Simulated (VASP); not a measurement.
Here is a VASP 6.6.1 calculation.

File INCAR:

```
SYSTEM = Al
PREC     = Accurate       ! precision mode
ENCUT    = 520            ! plane-wave cutoff, eV
EDIFF    = 1E-6           ! SCF threshold, eV
ISMEAR   = 0              ! smearing method
SIGMA    = 0.1            ! smearing width, eV
LREAL    = .False.        ! projectors in reciprocal space
LASPH    = .True.         ! aspherical terms in the spheres
NELM     = 80             ! most SCF steps
ALGO     = Normal         ! electronic algorithm
ISIF     = 2              ! what is computed and relaxed
LWAVE    = .False.        ! write WAVECAR
LCHARG   = .True.         ! write CHGCAR
GGA      = PS             ! functional
LELF     = .True.         ! ELF
LVHAR    = .True.       
LVACPOTAV= .True.
```

File KPOINTS:

```
Automatic mesh
0
Gamma
  16 16 1
  0 0 0
```

The input POSCAR:

```
Al
1.0
    2.8609540367      0.0000000000      0.0000000000
    1.4304770183      2.4776588748      0.0000000000
    0.0000000000      0.0000000000     32.6876735131
Al
9
Direct
    0.3333333333      0.3333333333      0.2141480028
    0.6666666667      0.6666666667      0.2856110021
    0.0000000000      0.0000000000      0.3570740014
    0.3333333333      0.3333333333      0.4285370007
    0.6666666667      0.6666666667      0.5000000000
    0.0000000000      0.0000000000      0.5714629993
    0.3333333333      0.3333333333      0.6429259986
    0.6666666667      0.6666666667      0.7143889979
    0.0000000000      0.0000000000      0.7858519972
```

Potentials or basis: VASP PAW PBE potentials, release 64 (Al).

Launch:

```bash
$ cat potpaw_PBE.64/Al/POTCAR > POTCAR
$ mpirun -np 1 vasp_std > vasp.out
```

Task: Estimate the largest force.

Result: 0.070 eV/Å.

Forces in eV/Å, atoms in the order of the input:
```
Al   0.000  0.000  0.023
Al   0.000  0.000  0.070
Al   0.000  0.000 -0.039
Al   0.000  0.000  0.005
Al   0.000  0.000  0.000
Al   0.000  0.000 -0.005
Al   0.000  0.000  0.039
Al   0.000  0.000 -0.070
Al   0.000  0.000 -0.023
```

Caveat: the PAW data sets were made with another functional, which shifts forces and pressure a little.

The VASP run behind this took 2.3 min of wall time on one MPI rank of Intel Xeon 6975P-C (Granite Rapids). The host was shared with other jobs, which can slow a run.

Checking the settings:

There is a warning in the output of the VASP run above:

```
Your highest band is occupied at some k-points! Unless you are
performing a calculation for an insulator or semiconductor, without
unoccupied bands, you have included TOO FEW BANDS!! Please increase
the parameter NBANDS in file INCAR to ensure that the highest band
is unoccupied at all k-points. It is always recommended to include
a few unoccupied bands to accelerate the convergence of
molecular-dynamics runs (even for insulators or semiconductors),
since the presence of unoccupied bands improves wavefunction
prediction and helps to suppress 'band-crossings'.
```

With 18 bands the highest one wasn't always empty. A run without an empty band can't tell whether further states should be occupied, and if they should, its results are off.

So the calculation was run again with this line in the INCAR, all else as before:

```
NBANDS = 26
```

The warning no longer appears.

|  | first run | second run |
| --- | --- | --- |
| largest force on an atom (eV/Å) | 0.070 | 0.070 |

Here the values hardly move, which could only be known by checking.

Both runs used VASP 6.6.1, the later one in a build with local bug fixes. The second took 254 s on one core of an Intel Xeon 6975P-C, on a shared host.
